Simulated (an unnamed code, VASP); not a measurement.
## Cross-check of Mg27HO27 (start site: H_i (bond centre, by O)) between VASP and the unnamed code

One calculation is typed for both programs; each brings its own data sets. How far apart do they land? Of the first pair: The structure shown is the start of the unnamed-code relaxation below; VASP solves that cell, so the two are compared at the walk's first step.

Main program and level: unnamed code; plane waves, with VASP 6.6.1 beside it; HSE06.

## 1. The structure

The cell holds 55 atoms: 27 Mg, 27 O and 1 H. Cell: a = 8.925 Å, b = 8.925 Å, c = 8.925 Å, α = 60.0°, β = 60.0°, γ = 60.0°. It derives from MgO (MgO (Fm-3m)). Nearest the centre at fractional (0.417, 0.583, 0.583): Mg18 at 1.02 Å, O41 at 1.22 Å, H55 at 1.45 Å, Mg17 at 2.29 Å, Mg15 at 2.29 Å, O44 at 2.37 Å, O42 at 2.37 Å, Mg26 at 2.38 Å. The cell carries charge −1.

As a file:

```
Mg O H
1.0
     0.00000    6.31124    6.31124
     6.31124    0.00000    6.31124
     6.31124    6.31124    0.00000
Mg O H
27 27 1
Direct
  0.00383 0.99931 0.99968
  0.00224 0.00245 0.33285
  0.00243 0.00239 0.66477
  0.00224 0.33248 0.00283
  0.00287 0.33304 0.33342
  0.00254 0.33267 0.66498
  0.00243 0.66440 0.00277
  0.00253 0.66461 0.33304
  0.01109 0.66368 0.66404
  0.33551 0.00033 0.00070
  0.33417 0.00238 0.33304
  0.33565 0.00039 0.66616
  0.33416 0.33266 0.00277
  0.33445 0.33270 0.33307
  0.33345 0.34136 0.66407
  0.33565 0.66580 0.00076
  0.33344 0.66369 0.34173
  0.33377 0.66396 0.66433
  0.66922 0.99939 0.99976
  0.66916 0.99933 0.33432
  0.67014 0.00031 0.66605
  0.66916 0.33397 0.99969
  0.67224 0.33246 0.33282
  0.67222 0.33262 0.66470
  0.67013 0.66570 0.00067
  0.67222 0.66434 0.33298
  0.67028 0.66576 0.66611
  0.16987 0.16604 0.16640
  0.17013 0.16590 0.50067
  0.16928 0.16610 0.83370
  0.17012 0.50030 0.16627
  0.15858 0.48882 0.48920
  0.15808 0.48835 0.86649
  0.16928 0.83333 0.16646
  0.15808 0.86610 0.48874
  0.16940 0.83305 0.83342
  0.50358 0.16612 0.16648
  0.50312 0.16612 0.49986
  0.50292 0.16640 0.83348
  0.50312 0.49950 0.16649
  0.53592 0.48830 0.48867
  0.50293 0.49950 0.83339
  0.50293 0.83312 0.16676
  0.50294 0.83302 0.49987
  0.50289 0.83303 0.83338
  0.83587 0.16606 0.16642
  0.83583 0.16605 0.50043
  0.83594 0.16610 0.83412
  0.83584 0.50006 0.16640
  0.83576 0.50025 0.50063
  0.83591 0.49944 0.83369
  0.83594 0.83375 0.16647
  0.83590 0.83333 0.49980
  0.83618 0.83311 0.83348
  0.25341 0.58366 0.58403
```

## 2. The unnamed code: relaxation, HSE06

The unnamed code runs on its PAW soft_1 files.

The two programs are compared at the cell with which this relaxation starts, whose forces are those of its first step.

Contents of input.yaml:

```yaml
crystal:
  checkpoint: "../qm1.relax.run"
  host: checkpoint
total_charge: -1
basis:
  ecutwfc: 420
  xc_grid: 2
hamiltonian:
  xc: hse06
  pseudopotentials: { kind: paw, paw: { folder: soft_1 } }
kpoints:
  mp_grid: { grid: [1, 1, 1], shift: [0.25, 0.25, 0.25] }
scf:
  occupations: { method: fixed }
  max_iter: 60
output:
  forces: true
  charged_corrections:
    epsilon: 3.24
    static_epsilon: 10.37
    defect_position: [0.416667, 0.583333, 0.583333]
relax:
  f_tol: 0.03
  max_steps: 40
  escape_saddle: false
checkpoint:
  write: "../qm1.hrelax.run"
  compress: false
  write_wavefunctions: true
  write_every: 100000
```

On the command line:

```bash
dft run input.yaml --threads 4 --pin off --max-ram 14131MiB --backend cpu --events-out ev --progress --plain --runs-dir out
```

Numbers of over 12 decimals in the logs are rounded to 6 here.

Log:

```text
Warning: kpoints.mp_grid.shift: disabling space-group detection — at a shift other than 0 and half a step a hybrid functional's run that is held to the crystal's symmetry can end above its lowest state, and by default nothing tells of it, so the full k-mesh is solved, and no spatial operation symmetrises the density, except that the density of a phonon batch's undisplaced supercell is averaged over the supercell's ow [...]
crystal.checkpoint: the structure is that of <dir>, a `relax` run, at its step 14: its result, under r2scan at a charge of -1 e; 55 atoms read, 0 with a starting moment; this deck's functional is hse06; no density is read with it (checkpoint.read); crystal.structure_sha256 for this input is
exact exchange: scf.exx.singularity resolves to wigner_seitz, which cuts the screened interaction at the faces of the exchange supercell's Wigner-Seitz cell, so that each pair interacts once, at the shortest of its separations (the periodic images that this leaves out come, for a point-like exchange hole, to about 0.042 eV on a filled level). The cut falls within the interaction's reach, and what an exchange supercel [...]
Engine: dft, aarch64-unknown-linux-gnu
Pseudopotentials: kind: paw
Pseudopotential: Mg, paw, valence charge 10, recommended cutoff 420 eV (normal), soft_1/Mg.paw
Pseudopotential: O, paw, valence charge 6, recommended cutoff 420 eV (normal), soft_1/O.paw
Pseudopotential: H, paw, valence charge 1, recommended cutoff 420 eV (normal), soft_1/H.paw
Functional definition: HSE06
  parameter a = 0.25
  parameter omega = 0.11/bohr
  exchange = pbe_x - a*pbe_x_sr(omega) + a*exact_x_sr(omega)
  correlation = pbe_c
davidson cushion auto → on  (no smearing: the cushion is to keep the highest requested band from converging to the state above it; pin scf.eigensolver.cushion to override)
Crystal: 55 atoms, lattice volume = 502.776 Å³
Basis set: ecut = 420 eV, 9841 PW (Γ), exchange–correlation on 120×120×120 points (8 copies of the dense FFT grid, shifted against one another)
Bands: 272, of which v1, the nominal top of the filled ones, is band 217 counted from 1 (216 counted from 0)
Symmetry: 1 space group operations
k-points: 1
Non-local potential: Mg, projectors of the file, l = 0: 3, l = 1: 2, l = 2: 1
Non-local potential: O, projectors of the file, l = 0: 2, l = 1: 2, l = 2: 1
Non-local potential: H, projectors of the file, l = 0: 2, l = 1: 1
PAW form: soft (Blöchl's): semilocal exchange-correlation on the pseudo side does not see the compensation charge
PAW frozen core: Mg, regenerated for the run's functional, and the local potential with it (the file was generated under x = pbe(κ = 0.804, μ = 0.219515), c = pbe(β = 0.066725))
PAW frozen core: O, regenerated for the run's functional, and the local potential with it (the file was generated under x = pbe(κ = 0.804, μ = 0.219515), c = pbe(β = 0.066725))
PAW one-centre angular grid: Mg, 110 points (default); XC on 96 Gauss nodes
PAW one-centre angular grid: O, 110 points (default); XC on 96 Gauss nodes
PAW one-centre angular grid: H, 110 points (default); XC on 64 Gauss nodes
Initial density: superposition of atomic densities (chi_scale 0.1, normalization cell, long waves kept (reshape's long-wave potential 0.14 eV rms))
Initial wavefunctions: pseudopotential atomic-orbital guess
Functional: x = pbe(κ = 0.804, μ = 0.219515), c = pbe(β = 0.066725), warm-up for x = pbe(κ = 0.804, μ = 0.219515) + 0.25 (exact − pbe) at short range (hse, ω = 0.207870 Å⁻¹), c = pbe(β = 0.066725); HSE06 as pw.x's `hse` composes it (authors' and Libxc's form: `xc: wpbeh`)
[...]
atom  40  O     -0.00128386     0.00056426    -0.00124908
  atom  41  Mg     0.00204897     0.00175034     0.00174770
  atom  42  O      0.00401439     0.00266603    -0.00263352
  atom  43  Mg     0.00271003    -0.00532263     0.00058280
  atom  44  O     -0.00056757    -0.00139124     0.00031941
  atom  45  Mg     0.00473698     0.00511196     0.00513779
  atom  46  O      0.00054403     0.00285140     0.00331554
  atom  47  Mg    -0.00322386    -0.00462906     0.00312235
  atom  48  O      0.00205919    -0.00296323     0.00621645
  atom  49  Mg     0.00150879     0.00193837     0.00138698
  atom  50  O      0.00428419    -0.00243132     0.00264663
  atom  51  Mg    -0.00348530     0.00362524    -0.00485163
  atom  52  O      0.00186568     0.00662317    -0.00274704
  atom  53  Mg     0.00029624     0.00001146    -0.00077827
  atom  54  O     -0.00595842    -0.00322656    -0.00309466
  atom  55  H      0.00044942    -0.00178611    -0.00159460
  max |Σ_I F_I| component: 4.65e-5 eV/Å
--- Charged-cell corrections in eV (Makov–Payne, q = -1.000 e, ε = 10.370) ---
  F (periodic)     = -67347.239152  (uncorrected; the corrections below are reported, never added to it)
  E_corr1          = +0.252188  (monopole, q²α_M/2εL)
  F Makov-Payne    = -67346.986964  (F + E_corr1; no measured alignment; for a localised charge, not one spread in a band: unchecked)
  no potential alignment in this run, which stands beside a crystal: run the host's input off dft write-host-input, and read the two finished runs by dft place-levels (neither reads a slab, a wire or a sheet, whose cell leaves a vacuum)
--- Band table (eV) ---
  k-point 0: bands = [... 213 lower, 6.5964, 6.9162, 6.9163, 9.7676, 14.0131, 15.8620, 16.4833, 16.4833, ... 26 higher]
  guard bands above this table: 25 of the run's 272 bands. The solve was not asked for them (output.publish_guard_bands: true or output.eigenvalues: true publishes all)
--- Relaxed structure (2 steps of the walk, 2 accepted, 0 SCFs on fresh bases) ---
  F+E_penalty+E_count = -67347.23915165 eV   max|allowed force component| = 1.316e-2 eV/Å
  atoms:
    - { symbol: Mg, position: [0.0037752, -0.000664916, -0.000297713] }
[... 29 lines left out ...]
    - { symbol: Mg, position: [0.335611, 0.665786, 0.000759952] }
    - { symbol: O, position: [0.502963, 0.833167, 0.166682] }
    - { symbol: Mg, position: [0.333579, 0.663785, 0.341476] }
    - { symbol: O, position: [0.502956, 0.833098, 0.499838] }
    - { symbol: Mg, position: [0.333872, 0.664076, 0.664451] }
    - { symbol: O, position: [0.502849, 0.833028, 0.833388] }
    - { symbol: Mg, position: [0.669222, -0.000598188, -0.00023492] }
    - { symbol: O, position: [0.835884, 0.166100, 0.166460] }
    - { symbol: Mg, position: [0.669184, -0.000678866, 0.334281] }
    - { symbol: O, position: [0.835810, 0.166024, 0.500459] }
    - { symbol: Mg, position: [0.670120, 0.000310041, 0.666066] }
    - { symbol: O, position: [0.835954, 0.166093, 0.834069] }
    - { symbol: Mg, position: [0.669181, 0.333924, -0.000318299] }
    - { symbol: O, position: [0.835814, 0.500088, 0.166389] }
    - { symbol: Mg, position: [0.672200, 0.332518, 0.332882] }
    - { symbol: O, position: [0.835771, 0.500254, 0.500626] }
    - { symbol: Mg, position: [0.672179, 0.332654, 0.664678] }
    - { symbol: O, position: [0.835883, 0.499452, 0.833683] }
    - { symbol: Mg, position: [0.670117, 0.665710, 0.000672598] }
    - { symbol: O, position: [0.835954, 0.833700, 0.166457] }
    - { symbol: Mg, position: [0.672176, 0.664315, 0.333018] }
    - { symbol: O, position: [0.835879, 0.833322, 0.499812] }
    - { symbol: Mg, position: [0.670241, 0.665763, 0.666118] }
    - { symbol: O, position: [0.836113, 0.833153, 0.833522] }
    - { symbol: H, position: [0.253499, 0.583662, 0.584043] }
```

Run time: 2.9 min. Hardware: 4 threads of Arm Neoverse V2, shared host; peak memory 1.4 GiB.

## 3. VASP: single point, HSE06, start cell, pair 1

The same cell, functional and mesh now go to VASP, with its own data sets.

Lines of VASP's logs that name or quote its potential files are left out.

The run reads the wave functions of an earlier VASP run, which isn't shown here.

Contents of INCAR:

```
SYSTEM = Mg27HO27
PREC = Accurate
ENCUT = 520
EDIFF = 1E-06
NELM = 100
ISMEAR = 0
SIGMA = 0.01
LREAL = Auto
ALGO = Normal
LHFCALC = .TRUE.
AEXX = 0.25
GGA = PE
HFSCREEN = 0.208
LASPH = .TRUE.
NELECT = 218
NBANDS = 147
PRECFOCK = Fast
LORBIT = 11
LWAVE = .FALSE.
LCHARG = .FALSE.
ISIF = 2
ISYM = 0
```

Contents of POSCAR:

```
Mg27HO27
1.0
    0.0000000000      6.3112429120      6.3112429120
    6.3112429120      0.0000000000      6.3112429120
    6.3112429120      6.3112429120      0.0000000000
Mg O H
27 27 1
Direct
    0.0038287229      0.9993123383      0.9996774011
    0.0022402085      0.0024484084      0.3328476703
    0.0024316922      0.0023925557      0.6647725430
    0.0022352174      0.3324750813      0.0028268600
    0.0028697992      0.3330378864      0.3334164172
    0.0025372974      0.3326652974      0.6649786038
    0.0024282856      0.6643966265      0.0027727502
    0.0025333362      0.6646067278      0.3330416099
    0.0110910800      0.6636755324      0.6640410706
    0.3355061007      0.0003290160      0.0006951879
    0.3341670618      0.0023836034      0.3330371734
    0.3356544867      0.0003921573      0.6661559472
    0.3341614369      0.3326614154      0.0027679175
    0.3344468006      0.3326988090      0.3330725864
    0.3334455716      0.3413555824      0.6640669767
    0.3356491787      0.6657984106      0.0007565071
    0.3334412143      0.6636947046      0.3417341925
    0.3337711017      0.6639612131      0.6643343567
    0.6692207952      0.9993921958      0.9997567832
    0.6691605851      0.9993296091      0.3343228948
    0.6701389978      0.0003130921      0.6660504212
    0.6691562278      0.3339691610      0.9996895223
    0.6722408817      0.3324555130      0.3328166146
    0.6722214719      0.3326180008      0.6647045691
    0.6701325807      0.6656976381      0.0006745898
    0.6722174315      0.6643425960      0.3329787063
    0.6702814420      0.6657609378      0.6661138002
    0.1698670159      0.1660376592      0.1663959088
    0.1701253644      0.1659005230      0.5006732500
    0.1692780669      0.1660962848      0.8337001243
    0.1701248098      0.5002974920      0.1662712107
    0.1585838977      0.4888169483      0.4892040353
    0.1580805895      0.4883519844      0.8664903374
    0.1692788592      0.8333334770      0.1664569110
    0.1580759945      0.8660970709      0.4887420819
    0.1694036365      0.8330458157      0.8334164242
    0.5035775115      0.1661173583      0.1664809951
    0.5031205492      0.1661200519      0.4998595434
    0.5029239952      0.1664007414      0.8334801201
    0.5031159542      0.4994990755      0.1664866992
    0.5359196354      0.4882974785      0.4886707805
    0.5029274810      0.4995034328      0.8333929740
    0.5029263719      0.8331160079      0.1667623184
    0.5029356411      0.8330243461      0.4998704762
    0.5028892952      0.8330252176      0.8333768124
    0.8358678431      0.1660639615      0.1664242709
    0.8358298949      0.1660451855      0.5004311423
    0.8359359755      0.1661046825      0.8341181085
    0.8358407486      0.5000583948      0.1664041481
    0.8357644562      0.5002547904      0.5006293600
    0.8359060289      0.4994437774      0.8336901421
    0.8359386691      0.8337495599      0.1664673686
    0.8358950960      0.8333318925      0.4998032945
    0.8361816481      0.8331099869      0.8334820214
    0.2534113363      0.5836626084      0.5840292556
```

Contents of KPOINTS:

```
Automatic mesh
0
Gamma
1 1 1
0.25 0.25 0.25
```

PAW data sets: Mg, O and H (PBE family, release 64).

On the command line:

```bash
export OMP_NUM_THREADS=3
mpirun -np 1 vasp_std
```

Log:

```text
[banner, memory and clock lines left out]
running    1 mpi-ranks, on    1 nodes
[...]
Offloading initialized ...    1 GPUs detected
[...]
LDA part: xc-table for (Slater+PW92), standard interpolation
|                                                                             |
|           W    W    AA    RRRRR   N    N  II  N    N   GGGG   !!!           |
|           W    W   A  A   R    R  NN   N  II  NN   N  G    G  !!!           |
|           W    W  A    A  R    R  N N  N  II  N N  N  G       !!!           |
|           W WW W  AAAAAA  RRRRR   N  N N  II  N  N N  G  GGG   !            |
|           WW  WW  A    A  R   R   N   NN  II  N   NN  G    G                |
|           W    W  A    A  R    R  N    N  II  N    N   GGGG   !!!           |
|                                                                             |
|     Your generating k-point grid is not commensurate with the symmetry      |
|     of the lattice. This can cause slow convergence with respect to         |
|     k-points for HF-type calculations.                                      |
[...]
|      ) and/or shift your grid to Gamma (G) (e.g. required for               |
|        hexagonal, fcc, and fcc-orthorhombic lattices).                      |
|      ) and/or set KBLOWUP = .FALSE.                                         |
|                                                                             |

 found WAVECAR, reading the header
 POSCAR, INCAR and KPOINTS ok, starting setup
[...]
reading WAVECAR
 the WAVECAR file was read successfully
 initial charge from wavefunction
 entering main loop
       N       E                     dE             d eps       ncg     rms          rms(c)
DAV:   1    -0.376469520318E+03   -0.37647E+03   -0.65172E+00  1264   0.755E+00    0.158E+00
DAV:   2    -0.376527688458E+03   -0.58168E-01   -0.17651E-01  1424   0.994E-01    0.993E-01
DAV:   3    -0.376512274781E+03    0.15414E-01   -0.10835E-02  1392   0.280E-01    0.621E-01
DAV:   4    -0.376508410751E+03    0.38640E-02   -0.39517E-03  1384   0.158E-01    0.401E-01
[...]
DAV:  10    -0.376506407327E+03    0.56706E-05   -0.28102E-06   968   0.670E-03    0.167E-02
DAV:  11    -0.376506405356E+03    0.19705E-05   -0.12992E-06   704   0.481E-03    0.999E-03
DAV:  12    -0.376506404658E+03    0.69781E-06   -0.40842E-07   776   0.279E-03
   1 F= -.37650640E+03 E0= -.37650640E+03  d E =-.612953E-70
```

OUTCAR, selected parts (step 3):

```text
  Total       15.6874442     15.6864910     15.6844998     -1.7425350     -1.7367266     -1.7419189
  in kB       49.9905704     49.9875329     49.9811875     -5.5528687     -5.5343593     -5.5509054
  external PRESSURE =      49.9864303 kB  Pullay stress =       0.0000000 kB

 POSITION                                       TOTAL-FORCE (eV/Angst)
 -----------------------------------------------------------------------------------
     12.61611      6.33337      6.33107        -0.008927      0.003641      0.003249
      2.11614      2.11482      0.02959         0.009483      0.019949      0.012392
      4.21064      4.21089      0.03045        -0.020642     -0.005514      0.003117
      2.11617      0.03195      2.11244         0.009344      0.012418      0.020921
      4.20615      2.12238      2.11999        -0.000289      0.000144      0.001155
      6.29637      4.21286      2.11555        -0.009677     -0.010437     -0.001081
      4.21067      0.03283      4.20849        -0.021374      0.003265     -0.004745
      6.29640      2.11790      4.21048        -0.010421     -0.001706     -0.010309
      8.37954      4.26092      4.25862         0.028555     -0.018869     -0.020117
      0.00646      2.12185      2.11954         0.007856      0.005396      0.006366
      2.11692      4.21089      2.12405         0.001117     -0.005731     -0.017573
      4.20675      6.32267      2.12087        -0.003933     -0.005005     -0.004213
      2.11698      2.12644      4.20848         0.000857     -0.018333     -0.004499
      4.20185      4.21288      4.21052        -0.000069     -0.010719     -0.010733
[...]
-----------------------------------------------------------------------------------
    total drift:                                0.005601     -0.001139      0.002083

  FREE ENERGIE OF THE ION-ELECTRON SYSTEM (eV)
  ---------------------------------------------------
  free  energy   TOTEN  =      -376.5064046582 eV

  energy  without entropy=     -376.5064046582  energy(sigma->0) =     -376.50640466

[... 1 further part left out ...]
```

The run ends at a pressure of 5.00 GPa, with forces up to 0.076 eV/Å.

## 4. Comparison

Known differences besides the potentials themselves: exact exchange at q = 0 is treated differently, which shows on coarse meshes; VASP keeps PBE cores, the unnamed code makes them for the functional; fixed occupations in the unnamed code, narrow Gaussian smearing in VASP; the cutoff is 420 eV in the unnamed code and 520 eV in VASP (PREC = Accurate, projectors in real space); VASP takes a coarser grid for exact exchange (PRECFOCK = Fast); VASP's log warns that its k mesh lacks the lattice's symmetry, so the two programs may sample other points. Total energies have different zeros and are not compared.

The largest component of a force difference here is 47 meV/Å. The cell carries a charge of -1 e against a uniform background, so its pressure also hangs on how the neutralising background is counted, and in a defect's cell a gap may be the spacing between its levels.

## 5. The unnamed code: relaxation, HSE06

This run makes the geometry at which the two programs are then compared.

The structure compared here is the end of the unnamed-code relaxation.

This is the run of step 2 again, met here at its other cell.

## Going back: VASP summed other k points than those typed

The log of VASP's single point in step 3 has this warning:

```text
|     Your generating k-point grid is not commensurate with the symmetry      |
|     of the lattice. This can cause slow convergence with respect to         |
|     k-points for HF-type calculations.                                      |
|     Suggested SOLUTIONS:                                                    |
|      ) If not already the case, use automatic k-point generation,           |
|      ) and/or shift your grid to Gamma (G) (e.g. required for               |
|        hexagonal, fcc, and fcc-orthorhombic lattices).                      |
|      ) and/or set KBLOWUP = .FALSE.                                         |
```

KPOINTS asks for a 1×1×1 mesh shifted by a quarter step, which is 1 point. The lattice's rotations don't map that mesh onto itself, and even with ISYM = 0 VASP adds its images, so it ran on 4 points. The two programs therefore didn't have the same mesh.

The rerun sets ISYM = -1, which keeps the points as typed. It starts from fresh semilocal orbitals, as the first run did. Changes to INCAR:

```diff
-ISYM = 0
+ISYM = -1
```

VASP rounds the bands to 160 for these ranks. Started by `mpirun -np 32 vasp_std`, it ends with:

```text
DAV:  10    -0.376976583321E+03    0.56460E-05   -0.25872E-06   288   0.611E-03    0.163E-02
DAV:  11    -0.376976581362E+03    0.19590E-05   -0.12146E-06   256   0.445E-03    0.974E-03
DAV:  12    -0.376976580680E+03    0.68169E-06   -0.37921E-07   256   0.257E-03
   1 F= -.37697658E+03 E0= -.37697658E+03  d E =-.118163E-59
```

Before and after:

| run | k points | energy (eV) | pressure (GPa) | largest force (eV/Å) |
| --- | --- | --- | --- | --- |
| first run | 4 | -376.5064 | 5.00 | 0.076 |
| rerun | 1 | -376.9766 | 4.76 | 0.046 |

The warning on the mesh is gone from the rerun's log. The first run was on 1 × NVIDIA H100 80GB HBM3 (shared with other runs) with 1 MPI rank × 3 threads of AMD EPYC 7R13 (Zen 3), shared host. The rerun used another build of VASP 6.6.1, on 32 MPI ranks of AMD EPYC (Zen 4) in a virtual machine, shared host.

The energy goes from -376.5064 to -376.9766 eV and the largest force goes from 0.076 to 0.046 eV/Å (-40.3 %). Single force components change by up to 0.046 eV/Å. The rerun's values are the ones to compare with the unnamed code's, although the first run had more k points.

(Part 1 of 2 ends here.)

[Lines on the potential files, build, host, timing and source positions are cut from VASP's logs without a mark.]

[Logs are printed without paths, hosts, clocks, repeated set-up lines and the standing remarks that a program may print on its own settings, such as how far it seeks lower states.]

[Hosts, paths, dates, database ids (printed as entryN), source tags and the programs' standing remarks are cut or masked in the printed files.]

[VASP runs that did not converge can be left out without a line of their own.]
